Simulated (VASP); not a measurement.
# G0W0 gap of WS2 (Tungstenite) against strain, part 4 of 5

Wanted: the deformation potential of the gap of WS2 (Tungstenite), from G0W0. The cell has space group P6_3/mmc. The start is a cell from a database of measured crystal structures.

VASP 6.6.1, plane waves and PAW; the level of theory is named at each step.

So far, quasiparticle gap on the mesh (eV): step 5 (G0W0) 1.58. Also gap on the k-mesh (eV): step 4 (empty bands) 1.04; step 6 (ground state of a strained cell, scale 0.94) 0.985.

The database entry behind the starting cell differs from later determinations by our own check (an axis about 1.4 % long against later determinations), so it need not match the best structure at ambient conditions.

## 8. G0W0, scale 0.94

This step: G0W0 on PBE, no spin polarisation; plane waves and PAW (W_sv_GW, S_GW) (VASP 6.6.1).

G0W0 on the strained cell, with unchanged settings.

Contents of INCAR:

```
SYSTEM = WS2
PREC = Accurate
ENCUT = 340
ISMEAR = 0
SIGMA = 0.01
LREAL = .FALSE.
GGA = PE
NBANDS = 328
LASPH = .TRUE.
ALGO = EVGW0
NELMGW = 1
ENCUTGW = 120
NOMEGA = 48
PRECFOCK = Fast
NBANDSGW = 40
LWAVE = .FALSE.
LCHARG = .FALSE.
```

Contents of POSCAR:

```
WS2
1.0
    3.1150838257      0.0000000000      0.0000000000
   -1.5575419129      2.6977417280      0.0000000000
    0.0000000000      0.0000000000     12.2448263589
W S
2 4
Direct
    0.6666666667      0.3333333333      0.7500000000
    0.3333333333      0.6666666667      0.2500000000
    0.6666666667      0.3333333333      0.3752671102
    0.3333333333      0.6666666667      0.8752671102
    0.6666666667      0.3333333333      0.1247328898
    0.3333333333      0.6666666667      0.6247328898
```

Contents of KPOINTS:

```
Automatic mesh
0
Gamma
6 6 1
0 0 0
```

Potentials, in the order of the species: W_sv_GW and S_GW (PBE family, release 64).

Launch:

```sh
mpirun -np 8 vasp_std
```

Log:

```text
[banner, memory and clock lines left out]
running    8 mpi-ranks, on    1 nodes
[...]
[... a notice as in an earlier step ...]

 [... a notice as in an earlier step ...]

 LDA part: xc-table for (Slater+PW92), standard interpolation
 found WAVECAR, reading the header
 POSCAR, INCAR and KPOINTS ok, starting setup
[...]
reading WAVECAR
 the WAVECAR file was read successfully
 initial charge from wavefunction
 available memory per node:     60.37 GB, setting MAXMEM to     61821

 The Fermi energy was updated, please check that it is located mid-gap
 values below the HOMO (VB) or above the LUMO (CB) will cause erroneous energies
 E-fermi :   8.8455

 calculate exact exchange contribution
 the WAVEDER file was read successfully
 [... a notice as in an earlier step ...]

energies w=
    0.000    0.000    1.095    0.000    2.186    0.000    3.269    0.000
    4.339    0.000    5.394    0.000    6.433    0.000    7.453    0.000
    8.454    0.000    9.437    0.000   10.403    0.000   11.353    0.000
[...]
total number of BLAS operations       1543.54 Gflops
NQ=   3    0.3333    0.0000    0.0000,
|.........|.........|.........|.........|.........|.........|.........|.........
 performed       3453000 updates of chi_q(r,r)
 total number of BLAS operations       2536.95 Gflops
NQ=   4    0.5000   -0.0000    0.0000,
|.........|.........|.........|.........|.........|.........|.........|.........
 performed       4464000 updates of chi_q(r,r)
 total number of BLAS operations       3355.18 Gflops
NQ=   5    0.1667    0.1667    0.0000,
|.........|.........|.........|.........|.........|.........|.........|.........
 performed       5816000 updates of chi_q(r,r)
 total number of BLAS operations       4348.59 Gflops
NQ=   6    0.3333    0.1667    0.0000,
|.........|.........|.........|.........|.........|.........|.........|.........
 performed       7325000 updates of chi_q(r,r)
 total number of BLAS operations       5501.99 Gflops
NQ=   7    0.3333    0.3333    0.0000,
|.........|.........|.........|.........|.........|.........|.........|.........
 performed       8205000 updates of chi_q(r,r)
 total number of BLAS operations       6174.34 Gflops
 resolving degeneracies of screened two electron integrals

 calculate QP shifts <psi_nk| G(iteration)W_0 |psi_nk>: iteration 1
 entering main loop
```

Wall time 3.2 min (8 MPI ranks of Intel Xeon Platinum 8259CL at 2.50GHz (Skylake/Cascade Lake), shared host); peak memory 2.3 GiB; 20 min of CPU time.

Parts of OUTCAR (step 8):

```text
 QP shifts <psi_nk| G(iteration)W_0 |psi_nk>: iteration 1
 for sc-GW calculations column KS-energies equals QP-energies in previous step
 and V_xc(KS)=  KS-energies - (<T + V_ion + V_H > + <T+V_H+V_ion>^1  + <V_x>^1)
 k-point   1 :       0.0000    0.0000    0.0000
  band No.  KS-energies  QP-energies   sigma(KS)   V_xc(KS)     V^pw_x(r,r')   Z            occupation Imag(sigma)
    ...
     23       5.9348       5.6220     -15.7774     -15.3749     -17.3954       0.7770       2.0000       0.2698
     24       6.7215       6.2070     -14.5124     -13.8478     -16.5316       0.7743       2.0000       0.2979
     25       7.0367       6.7523     -14.4061     -14.0419     -15.3977       0.7810       2.0000       0.2195
     26       8.3528       8.1997     -15.4720     -15.2752     -15.9794       0.7774       2.0000       0.1434
     27      10.6844      11.2455     -14.2469     -14.9664     -10.3103       0.7799       0.0000      -0.3163
     28      10.6844      11.2455     -14.2469     -14.9664     -10.3103       0.7799       0.0000      -0.3163
     29      10.6884      11.2429     -14.1707     -14.8815     -10.2143       0.7801       0.0000      -0.3177
     30      10.6884      11.2429     -14.1707     -14.8815     -10.2143       0.7801       0.0000      -0.3177
    ...

[... 2 parts as in an earlier step ...]

[... 1 further part left out ...]
[key lines of the parts left out:]
E-fermi :   8.8455
```

The gap is now 1.507 eV, -68 meV against the unstrained cell. Spin-orbit coupling is left out. VASP warns that the automatic setting of its frequency mesh failed and advises more k points, so the value is in doubt.

(Continued.)

[Lines on the potential files, build, host, timing and source positions are cut from VASP's logs without a mark.]

[Logs are printed without paths, hosts, clocks, repeated set-up lines and the standing remarks that a program may print on its own settings, such as how far it seeks lower states.]

[Hosts, paths, dates, database ids (printed as entryN), source tags and the programs' standing remarks are cut or masked in the printed files.]

[Pressures printed for these runs are not shown converged in the cutoff: they can be off by several GPa and have the wrong sign.]

[In band tables of VASP the shares of atoms and orbitals are scaled to a sum of 1 inside the atoms' spheres.]
